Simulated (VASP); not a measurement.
# How thick must a slab of Ru(0001) be?, part 7 of 7

How many layers does a slab of Ru(0001) need before surface energy, work function and relaxation settle?

VASP 6.6.1; PBE; plane waves and PAW (Ru).

So far. Step 20 (Relaxing the slab, layers 12): The run ended after 9 ionic steps, 0.071 eV below its first step, once the forces on the free atoms met EDIFFG = -0.01. Step 21 (The vacuum level, layers 12): The vacuum level lies 4.97 eV above the Fermi level at the upper face; both faces agree, as the slab has next to no dipole.

## (22) Relaxing the slab, layers 14

System of this step: Ru(0001). The cell holds 14 atoms: 14 Ru. Its edges and angles: a = 2.717 Å, b = 2.717 Å, c = 42.784 Å, α = 90.0°, β = 90.0°, γ = 60.0°. It derives from Ru. 14 layers of hcp Ru, cut at this functional's lattice. Vacuum lies along c.

Input file INCAR:

```
SYSTEM = Ru
PREC = Normal
ENCUT = 320
EDIFF = 1E-06
NELM = 120
ISMEAR = 1
SIGMA = 0.15
LREAL = Auto
ALGO = Fast
GGA = PE
NBANDS = 70
LASPH = .TRUE.
LORBIT = 11
LWAVE = .FALSE.
LCHARG = .FALSE.
KPAR = 4
IBRION = 2
NSW = 50
ISIF = 2
EDIFFG = -0.01
POTIM = 0.4
MAXMIX = 40
```

Input file POSCAR:

```
Ru
1.0
    2.7165857857      0.0000000000      0.0000000000
    1.3582928928      2.3526323020      0.0000000000
    0.0000000000      0.0000000000     42.7843071623
Ru
14
Direct
    0.6666666700      0.6666666700      0.1752979200
    0.0000000000      0.0000000000      0.2252520900
    0.6666666700      0.6666666700      0.2752062500
    0.0000000000      0.0000000000      0.3251604200
    0.6666666700      0.6666666700      0.3751145800
    0.0000000000      0.0000000000      0.4250687500
    0.6666666700      0.6666666700      0.4750229200
    0.0000000000      0.0000000000      0.5249770800
    0.6666666700      0.6666666700      0.5749312500
    0.0000000000      0.0000000000      0.6248854200
    0.6666666700      0.6666666700      0.6748395800
    0.0000000000      0.0000000000      0.7247937500
    0.6666666700      0.6666666700      0.7747479100
    0.0000000000      0.0000000000      0.8247020800
```

Input file KPOINTS:

```
Automatic mesh
0
Gamma
15 15 1
0 0 0
```

The projector-augmented-wave data sets are Ru (PBE family, release 64).

Run with:

```
$ mpirun -np 4 vasp_std
```

The log of the run:

```text
[banner, memory and clock lines left out]
running    4 mpi-ranks, on    1 nodes
[...]
LDA part: xc-table for (Slater+PW92), standard interpolation
 POSCAR, INCAR and KPOINTS ok, starting setup
[...]
entering main loop
       N       E                     dE             d eps       ncg     rms          rms(c)
DAV:   1     0.535026237933E+03    0.53503E+03   -0.39675E+04  3884   0.100E+03
DAV:   2    -0.921874740197E+02   -0.62721E+03   -0.58287E+03  4146   0.263E+02
DAV:   3    -0.134430695071E+03   -0.42243E+02   -0.39705E+02  5674   0.575E+01
DAV:   4    -0.136935911891E+03   -0.25052E+01   -0.23722E+01  5120   0.126E+01
[...]
RMM:  44    -0.127420715593E+03   -0.27101E-05    0.34676E-06  2212   0.178E-03    0.264E-03
RMM:  45    -0.127420716872E+03   -0.12786E-05    0.17047E-06  1655   0.133E-03    0.205E-03
RMM:  46    -0.127420716985E+03   -0.11279E-06    0.15851E-06  1597   0.116E-03
   1 F= -.12742072E+03 E0= -.12741933E+03  d E =-.127421E+03
[... from here on, the cycles between the ionic steps are left out ...]
   2 F= -.12748059E+03 E0= -.12747960E+03  d E =-.598686E-01
   3 F= -.12748780E+03 E0= -.12748709E+03  d E =-.670781E-01
   4 F= -.12749097E+03 E0= -.12749025E+03  d E =-.317378E-02
   5 F= -.12749170E+03 E0= -.12749098E+03  d E =-.390974E-02
   6 F= -.12749171E+03 E0= -.12749099E+03  d E =-.391600E-02
   7 F= -.12749239E+03 E0= -.12749163E+03  d E =-.681362E-03
   8 F= -.12749261E+03 E0= -.12749179E+03  d E =-.895093E-03
   9 F= -.12749263E+03 E0= -.12749183E+03  d E =-.921992E-03
  10 F= -.12749289E+03 E0= -.12749206E+03  d E =-.257283E-03
  11 F= -.12749290E+03 E0= -.12749206E+03  d E =-.270079E-03
  12 F= -.12749290E+03 E0= -.12749206E+03  d E =-.271293E-03
  13 F= -.12749291E+03 E0= -.12749206E+03  d E =-.272790E-03
  14 F= -.12749292E+03 E0= -.12749208E+03  d E =-.127921E-04
 trial-energy change:   -0.000013  1 .order   -0.000009   -0.000025    0.000006
 step:   1.2467(harm=  1.2467)  dis= 0.00057  next Energy=  -127.492916 (dE=-0.982E-05)
 reached required accuracy - stopping structural energy minimisation
```

The job ended after 12 min (4 MPI ranks of AMD EPYC 7R43, shared host; peak memory 1.1 GiB).

OUTCAR, selected parts (step 22):

```text
  Total       -4.3148656     -4.3148656     -0.5719197      0.0000000      0.0000000      0.0000000
  in kB      -25.2822588    -25.2822588     -3.3510711      0.0000000      0.0000000      0.0000000
  external PRESSURE =     -17.9718629 kB  Pullay stress =       0.0000000 kB

 POSITION                                       TOTAL-FORCE (eV/Angst)
 -----------------------------------------------------------------------------------
      2.71659      1.56842      7.55493         0.000000      0.000000      0.001759
      2.71659      0.00000      9.60747         0.000000      0.000000     -0.002313
      2.71659      1.56842     11.74829        -0.000000     -0.000000      0.004203
      1.35829      2.35263     13.90851         0.000000     -0.000000     -0.001650
      2.71659      1.56842     16.04420         0.000000     -0.000000     -0.001334
      0.00000      0.00000     18.17816        -0.000000     -0.000000     -0.003563
      2.71659      1.56842     20.32115         0.000000     -0.000000      0.000245
      0.00000      0.00000     22.46315        -0.000000     -0.000000     -0.000245
      2.71659      1.56842     24.60615        -0.000000     -0.000000      0.003563
      0.00000      0.00000     26.74011         0.000000     -0.000000      0.001334
      2.71659      1.56842     28.87580         0.000000     -0.000000      0.001650
      1.35829      2.35263     31.03602         0.000000     -0.000000     -0.004203
      2.71659      1.56842     33.17684        -0.000000      0.000000      0.002313
      0.00000      0.00000     35.22938        -0.000000     -0.000000     -0.001759
 -----------------------------------------------------------------------------------
    total drift:                               -0.000005     -0.000003      0.000000

  FREE ENERGIE OF THE ION-ELECTRON SYSTEM (eV)
  ---------------------------------------------------
  free  energy   TOTEN  =      -127.4929187044 eV

  energy  without entropy=     -127.4903909507  energy(sigma->0) =     -127.49207612

[... 1 part as in an earlier step ...]

[... 3 further parts left out ...]
[key lines of the parts left out:]
E-fermi :   7.2458
```

The run ended after 14 ionic steps, 0.072 eV below its first step, once the forces on the free atoms met EDIFFG = -0.01.

## (23) The vacuum level, layers 14

Changes to INCAR since step 22:

```diff
@@ -16,7 +16,6 @@
 KPAR = 4
-IBRION = 2
-NSW = 50
-ISIF = 2
-EDIFFG = -0.01
-POTIM = 0.4
-MAXMIX = 40
+IDIPOL = 3
+LDIPOL = .TRUE.
+DIPOL = 0.5 0.5 0.5
+LVHAR = .TRUE.
+LVACPOTAV = .TRUE.
```

Input file POSCAR:

```
Ru
1.0
    2.7165857857      0.0000000000      0.0000000000
    1.3582928928      2.3526323020      0.0000000000
    0.0000000000      0.0000000000     42.7843071623
Ru
14
Direct
    0.6666666700      0.6666666700      0.1765818302
    0.0000000000      0.0000000000      0.2245559182
    0.6666666700      0.6666666700      0.2745934851
    0.0000000000      0.0000000000      0.3250843573
    0.6666666700      0.6666666700      0.3750019037
    0.0000000000      0.0000000000      0.4248791318
    0.6666666700      0.6666666700      0.4749674257
    0.0000000000      0.0000000000      0.5250325743
    0.6666666700      0.6666666700      0.5751208682
    0.0000000000      0.0000000000      0.6249980963
    0.6666666700      0.6666666700      0.6749156427
    0.0000000000      0.0000000000      0.7254065149
    0.6666666700      0.6666666700      0.7754440818
    0.0000000000      0.0000000000      0.8234181698
```

KPOINTS is that of step 22.

Run with:

```
$ mpirun -np 4 vasp_std
```

The log of the run:

```text
[... set-up lines as in an earlier step ...]
 entering main loop
       N       E                     dE             d eps       ncg     rms          rms(c)
DAV:   1     0.537072369900E+03    0.53707E+03   -0.39707E+04  3884   0.100E+03
DAV:   2    -0.923766044473E+02   -0.62945E+03   -0.58449E+03  4166   0.264E+02
DAV:   3    -0.134565513307E+03   -0.42189E+02   -0.39693E+02  5674   0.577E+01
DAV:   4    -0.136998366391E+03   -0.24329E+01   -0.23124E+01  5066   0.124E+01
[...]
RMM: 105    -0.127363798440E+03   -0.78872E-05   -0.10962E-04  2268   0.109E-02    0.318E-02
RMM: 106    -0.127363798843E+03   -0.40254E-06   -0.45421E-05  3056   0.123E-02    0.324E-02
RMM: 107    -0.127363799564E+03   -0.72110E-06   -0.60781E-06  1799   0.999E-03
 [... a notice as in an earlier step ...]

   1 F= -.12736380E+03 E0= -.12736318E+03  d E =-.185906E-02
```

It took 8.3 min on 4 MPI ranks; peak memory 0.98 GiB.

From OUTCAR (step 23):

```text
  Total       -4.0843456     -4.0843456     -0.2591133      0.0000000      0.0000000      0.0000000
  in kB      -23.9315640    -23.9315640     -1.5182325      0.0000000      0.0000000      0.0000000
  external PRESSURE =     -16.4604535 kB  Pullay stress =       0.0000000 kB

 POSITION                                       TOTAL-FORCE (eV/Angst)
 -----------------------------------------------------------------------------------
      2.71659      1.56842      7.55493        -0.000000     -0.000000     -0.030557
      0.00000      0.00000      9.60747        -0.000000      0.000000      0.010253
      2.71659      1.56842     11.74829         0.000000     -0.000000      0.027730
      0.00000      0.00000     13.90851        -0.000000      0.000000     -0.032801
      2.71659      1.56842     16.04420         0.000000      0.000000      0.031234
      0.00000      0.00000     18.17816         0.000000     -0.000000      0.005854
      2.71659      1.56842     20.32115        -0.000000     -0.000000     -0.036783
      0.00000      0.00000     22.46315         0.000000      0.000000      0.036783
      2.71659      1.56842     24.60615         0.000000      0.000000     -0.005854
      0.00000      0.00000     26.74011        -0.000000     -0.000000     -0.031234
      2.71659      1.56842     28.87580         0.000000      0.000000      0.032801
      0.00000      0.00000     31.03602        -0.000000     -0.000000     -0.027730
      2.71659      1.56842     33.17684         0.000000     -0.000000     -0.010253
      0.00000      0.00000     35.22938         0.000000     -0.000000      0.030557
 -----------------------------------------------------------------------------------
    total drift:                               -0.000005     -0.000003      0.000000

  FREE ENERGIE OF THE ION-ELECTRON SYSTEM (eV)
  ---------------------------------------------------
  free  energy   TOTEN  =      -127.3637995641 eV

  energy  without entropy=     -127.3619405085  energy(sigma->0) =     -127.36317988

[... 2 parts as in an earlier step ...]

[... 1 further part left out ...]
[key lines of the parts left out:]
E-fermi :   7.2664
```

The planar average of the electrostatic potential oscillates, so the rows of the table below give means over windows of 2.12 Å about each position, cut where the curve ends. Its maxima inside the range that stand out by 2 % of the span (Å: eV): 8.6: -2.98, 10.7: -1.87, 12.8: -1.54, 14.9: -1.96, 17.2: -2.01, 19.3: -1.80, 21.4: -1.78, 23.5: -1.80, 25.6: -2.01, 27.9: -1.96, 30.0: -1.54, 32.1: -1.87, 34.2: -2.98. Its minima: 7.6: -21.4, 9.6: -21.9, 11.7: -21.6, 13.9: -21.7, 16.0: -21.7, 18.2: -21.7, 20.3: -21.6, 22.5: -21.6, 24.6: -21.7, 26.7: -21.7, 28.9: -21.7, 31.1: -21.6, 33.2: -21.9, 35.2: -21.4.

Zero at the Fermi level. The planar average of the electrostatic potential by height; means over each step:

```
height (Å)  planar average of the electrostatic potential (eV)
      1.06                                                4.96
      3.18                                                4.96
      5.30                                                4.39
      7.42                                               -11.9
      9.54                                               -12.9
     11.66                                               -12.5
     13.78                                               -12.5
     15.90                                               -12.6
     18.02                                               -12.5
     20.14                                               -12.5
     22.26                                               -12.5
     24.38                                               -12.5
     26.50                                               -12.5
     28.62                                               -12.5
     30.74                                               -12.4
     32.86                                               -12.7
     34.98                                               -12.6
     37.10                                                3.36
     39.22                                                4.95
     41.34                                                4.96
```

This run ends 0.129 eV above the last step of the relaxation at the same geometry, so it did not reach the same electronic state, and its levels are doubtful.

The vacuum level lies 4.96 eV above the Fermi level at the upper face; both faces agree, as the slab has next to no dipole.

The program found no field-free point at its default tolerance, but its printed level agrees with the flat part of the planar average.

## (24) All thicknesses together

This step: a metal face over its thickness, PBE; plane waves and PAW (VASP 6.6.1).

No new run; the numbers come from the runs before.

This step gave:

| Item | Value |
| --- | --- |
| slope energy per layer | -9.254 eV |
| surface energy from the fit | 2.611 J/m² |

Symmetric slabs, all atoms free; energies from the ends of the relaxations. Thickness series, by row:

```
layers  slab energy plus 8.8 eV a layer (eV)  surface energy from the bulk run (J/m²)  work function (eV)  change of the top spacing (%)
     4                                 0.299                                    2.647               5.008                         -3.299
     5                                -0.168                                    2.629               4.931                         -3.616
     6                               -0.6621                                    2.578               5.013                         -4.078
     7                                -1.096                                    2.602               4.978                         -3.964
     8                                -1.551                                    2.599               4.956                         -3.829
    10                                -2.463                                    2.593               4.965                         -4.039
    11                                -2.921                                    2.586               4.968                         -3.871
    12                                -3.364                                    2.599               4.969                         -3.989
    14                                -4.292                                    2.572               4.958                         -3.964
```

The third column takes -9.2531 eV an atom from the bulk run, over twice the area of 6.391 Å². The fit needs no bulk run: the intercept of energy against layers is twice the area times the surface energy.

## (25) What came out

* surface energy from the fit: 2.61 J/m²
* slope energy per layer: -9.25 eV

A straight line through the slab energies from 7 to 12 layers gives a surface energy of 2.61 J/m² for Ru(0001); with one or two rows fewer at either end it runs from 2.56 to 2.63. Its slope differs from the bulk run's energy by -1.2 meV a layer, and the value counted from the bulk run goes from 2.65 J/m² at 4 layers to 2.60 at 12. Over the series the work function lies between 4.93 and 5.01 eV, and the top spacing changes by -4.1 to -3.3 %. Slabs of more than 12 layers ran with LREAL = Auto and the others without, so they are kept out of the line. No row is given for 9 layers, where a run failed. The top spacing is counted from the bulk run's spacing, and the inner spacings of a slab can differ from that too. Swings with thickness mix quantum size effects with the sampling of the mesh and the force threshold. A static run ended above the relaxation before it, so the levels read from it are doubtful. In 9 of the runs the program warns that the highest band is occupied, so too few bands may distort their numbers, and shifts that rest on them are no clean test of a setting.

## A check: too few bands

The main run discussed here is from an earlier part, so its input isn't shown above.

The log of the work-function run of Ru at PBE with 8 atoms has this warning:

```text
 -----------------------------------------------------------------------------
|                                                                             |
|               ----> ADVICE to this user running VASP <----                  |
|                                                                             |
|     Your highest band is occupied at some k-points! Unless you are          |
|     performing a calculation for an insulator or semiconductor, without     |
|     unoccupied bands, you have included TOO FEW BANDS!! Please increase     |
|     the parameter NBANDS in file INCAR to ensure that the highest band      |
|     is unoccupied at all k-points. It is always recommended to include      |
|     a few unoccupied bands to accelerate the convergence of                 |
|     molecular-dynamics runs (even for insulators or semiconductors),        |
|     since the presence of unoccupied bands improves wavefunction            |
|     prediction and helps to suppress 'band-crossings'.                      |
|                                                                             |
 -----------------------------------------------------------------------------
```

With 40 bands, the top one's occupation isn't zero at some k points. With no empty band above it, the run can't tell whether further states should be occupied. If they should, the Fermi level and all that follows from it are off.

The log of the same run has this warning:

```text
 -----------------------------------------------------------------------------
|                                                                             |
|           W    W    AA    RRRRR   N    N  II  N    N   GGGG   !!!           |
|           W    W   A  A   R    R  NN   N  II  NN   N  G    G  !!!           |
|           W    W  A    A  R    R  N N  N  II  N N  N  G       !!!           |
|           W WW W  AAAAAA  RRRRR   N  N N  II  N  N N  G  GGG   !            |
|           WW  WW  A    A  R   R   N   NN  II  N   NN  G    G                |
|           W    W  A    A  R    R  N    N  II  N    N   GGGG   !!!           |
|                                                                             |
|     Did not find any points to average over, which means that no vacuum     |
|     field-free region was found. Please increase the size of  your cell     |
|     in the dimension of the dipole correction to obtain accurate            |
|     workfunction values.                                                    |
|                                                                             |
 -----------------------------------------------------------------------------
```

Levels are measured from the potential in the vacuum, so it has to be flat there. Widening the vacuum shows whether it was wide enough.

The rerun has more bands and has 16 Å more vacuum, with the slab unchanged. Changes to INCAR:

```diff
-NBANDS = 40
+NBANDS = 64
```

The runs side by side:

| run | bands | cell height (Å) | work function, upper face (eV) | wall time |
| --- | --- | --- | --- | --- |
| first run | 40 | 30.0 | 4.956 | 67 s |
| the same again | 40 | 30.0 | 4.956 | 34 s |
| test | 56 | 38.0 | 4.963 | 51 s |
| rerun | 64 | 46.0 | 4.963 | 54 s |

The last step of the series changes these results by at most 0.001 eV, which is about how well the rerun is converged in these settings. The warning on the bands is gone from the rerun's log. The rerun's log still has the warning on the vacuum. The first run was on 4 MPI ranks of AMD EPYC 7R43 (Zen 3), shared host. The new runs used another build of VASP 6.6.1, on 4 MPI ranks of AMD EPYC (Zen 5) in a virtual machine, shared host.

The same test was made on these other runs of the study:

| run | quantity | first | rerun | wall time, on various hosts |
| --- | --- | --- | --- | --- |
| PBE work-function run, third cell vector 25.686 Å | work function, upper face (eV) | 5.013 | 5.014 | 37 s (4 ranks) → 40 s (4 ranks) |
| PBE work-function run, third cell vector 27.824 Å | work function, upper face (eV) | 4.978 | 4.978 | 58 s (4 ranks) → 37 s (4 ranks) |
| PBE work-function run, third cell vector 34.235 Å | work function, upper face (eV) | 4.965 | 4.967 | 86 s (4 ranks) → 2.3 min (4 ranks) |

The work function at the upper face goes from 4.956 to 4.963 eV (+0.2 %). The other numbers above are still those of the first settings.

[Lines on the potential files, build, host, timing and source positions are cut from VASP's logs without a mark.]

[Logs are printed without paths, hosts, clocks, repeated set-up lines and the standing remarks that a program may print on its own settings, such as how far it seeks lower states.]

[Hosts, paths, dates, database ids (printed as entryN), source tags and the programs' standing remarks are cut or masked in the printed files.]

[Runs that stopped without an error message from VASP are left out.]

[In band tables of VASP the shares of atoms and orbitals are scaled to a sum of 1 inside the atoms' spheres.]
